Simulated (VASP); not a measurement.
A run of VASP 6.6.1 is set up as follows.

The input INCAR:

```
SYSTEM = Si5Ge
PREC = Accurate
ENCUT = 600
EDIFF = 1E-7
ISMEAR = 0
SIGMA = 0.1
LREAL = .FALSE.
LASPH = .TRUE.
NELM = 80
ALGO = Normal
ISIF = 3
LWAVE = .FALSE.
LCHARG = .FALSE.
GGA = PE
IBRION = 2
NSW = 100
EDIFFG = -0.01
```

The input KPOINTS:

```
regular mesh
0
G
  18 18 4
  0 0 0
```

File POSCAR:

```
Si5Ge
1.0
    2.8167895853      0.0000000000      0.0000000000
   -1.4083947927      2.4394113380      0.0000000000
    0.0000000000      0.0000000000     13.4472952189
Si Ge
5 1
Direct
    0.6666666667      0.3333333333      0.8381436272
    0.6666666667      0.3333333333      0.1618563728
    0.3333333333      0.6666666667      0.6823695801
    0.3333333333      0.6666666667      0.0000000000
    0.3333333333      0.6666666667      0.3176304199
    0.6666666667      0.3333333333      0.5000000000
```

Potentials or basis: VASP PAW PBE potentials, release 64 (Si, Ge_d).

Command:

```bash
$ cat potpaw_PBE.64/Si/POTCAR potpaw_PBE.64/Ge_d/POTCAR > POTCAR
$ mpirun -np 1 vasp_std > vasp.out
```

Q: Estimate the space group after relaxing (to 0.1 Å).

A: P-6m2 (No. 187).

Q: Estimate the relaxed volume.

A: 15.39 Å³/atom.

Final structure:
```
Si Ge
1.0
     2.76317    0.00000    0.00000
    -1.38159    2.39298    0.00000
     0.00000    0.00000   13.96762
Si Ge
5 1
Direct
  0.66667 0.33333 0.84152
  0.66667 0.33333 0.15848
  0.33333 0.66667 0.68392
  0.33333 0.66667 0.00000
  0.33333 0.66667 0.31608
  0.66667 0.33333 0.50000
```

Caveat: the highest band isn't always empty, so the run may have too few bands.

Timing: the PBE cell relaxation behind this (6 atoms in its input) took 51 min (wall time) on one MPI rank of Intel Xeon Platinum 8259CL (Skylake/Cascade Lake). The host was shared with other jobs.

Follow-up:

The output of the VASP run above holds a warning:

```
Your highest band is occupied at some k-points! Unless you are
performing a calculation for an insulator or semiconductor, without
unoccupied bands, you have included TOO FEW BANDS!! Please increase
the parameter NBANDS in file INCAR to ensure that the highest band
is unoccupied at all k-points. It is always recommended to include
a few unoccupied bands to accelerate the convergence of
molecular-dynamics runs (even for insulators or semiconductors),
since the presence of unoccupied bands improves wavefunction
prediction and helps to suppress 'band-crossings'.
```

With 21 bands the highest one wasn't always empty. A run without an empty band can't tell whether further states should be occupied, and if they should, its results are off.

So the calculation was run again with this line in the INCAR, all else as before:

```
NBANDS = 30
```

The warning no longer appears.

|  | first run | second run |
| --- | --- | --- |
| energy per atom, σ → 0 (eV) | -4.7577 | -4.7637 |
| relaxed volume per atom (Å³) | 15.39 | 15.34 |
| relaxed length of the first cell vector (Å) | 2.763 | 2.760 |
| relaxed length of the third cell vector (Å) | 13.968 | 13.950 |

With the change the energy per atom falls by 0.0060 eV. As far as this setting goes, the second run's values are the better ones. But the second run ends far from its input cell, whose plane waves it kept, so it should be relaxed again from there. The other settings and the input cell are as before, and weren't tested.

Both runs used VASP 6.6.1, the later one in a build with local bug fixes that don't change this comparison. The second took 46 min on one core of an Intel Xeon Platinum 8375C, on a shared host.
